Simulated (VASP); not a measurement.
Here is a VASP 6.6.1 calculation.

File INCAR:

```
SYSTEM = MgO
ALGO = Normal
EDIFF = 1E-6
ENCUT = 600
GGA = CA
GGA_COMPAT = .FALSE.
ISIF = 2
ISMEAR = 0
LASPH = .TRUE.
LCHARG = .FALSE.
LREAL = .FALSE.
LWAVE = .FALSE.
NBANDS = 15
NELM = 120
PREC = Accurate
SIGMA = 0.05
```

File KPOINTS:

```
k-points
0
G
  9 9 8
  0 0 0
```

POSCAR

```
MgO
1.0
    2.9380209034      0.0000000000      0.0000000000
   -1.4690104517      2.5444007392      0.0000000000
    0.0000000000      0.0000000000      2.7600704000
Mg O
1 1
Direct
    0.0000000000      0.0000000000      0.0000000000
    0.3333333333      0.6666666667      0.5000000000
```

Potentials or basis: VASP PAW LDA potentials, release 64 (Mg_sv, O).

Run with:

```sh
$ cat potpaw_LDA.64/Mg_sv/POTCAR potpaw_LDA.64/O/POTCAR > POTCAR
$ mpirun -np 1 vasp_std > vasp.out
```

**Question.** Estimate the pressure.

**Answer.** -13.2 GPa.

**Question.** What does it give for the band gap on the k mesh?

**Answer.** 2.67 eV, indirect (least direct gap 3.11 eV).

Stress tensor (GPa, compression positive):
```
 -7.61   0.00   0.00
  0.00  -7.61   0.00
  0.00   0.00 -24.28
```

Caveat: the cell differs from its parent crystal (strain +0.000 along x and y, +0.030 along z); the cutoff is under 1.25 times the usual one of these potentials, so pressure, stress and relaxed cells hold a basis-set (Pulay) error. A k mesh can miss the band edges.

Checking the settings:

A setting needs another look in the VASP run above. ENCUT = 600 eV leaves little margin over the default cutoff (ENMAX) of the Mg_sv potential. An incomplete basis shows most in the stress, where it acts as a false pressure (Pulay stress), and so also in a relaxed cell. The usual choice for stresses is about 1.3 times the largest ENMAX.

So the calculation was run again with this line in the INCAR, all else as before:

```
ENCUT = 650
```

|  | first run | second run |
| --- | --- | --- |
| pressure (GPa) | -13.17 | -13.48 |
| gap on the k mesh (eV) | 2.67 | 2.67 |

With the change the pressure falls by 0.31 GPa. As far as this setting goes, the second run's values are the better ones. The other settings and the input cell are as before, and weren't tested.

Both runs used VASP 6.6.1, the later one in a build with local bug fixes that don't change this comparison. The second took 6 s on one core of an Intel Xeon 6975P-C, on a shared host.
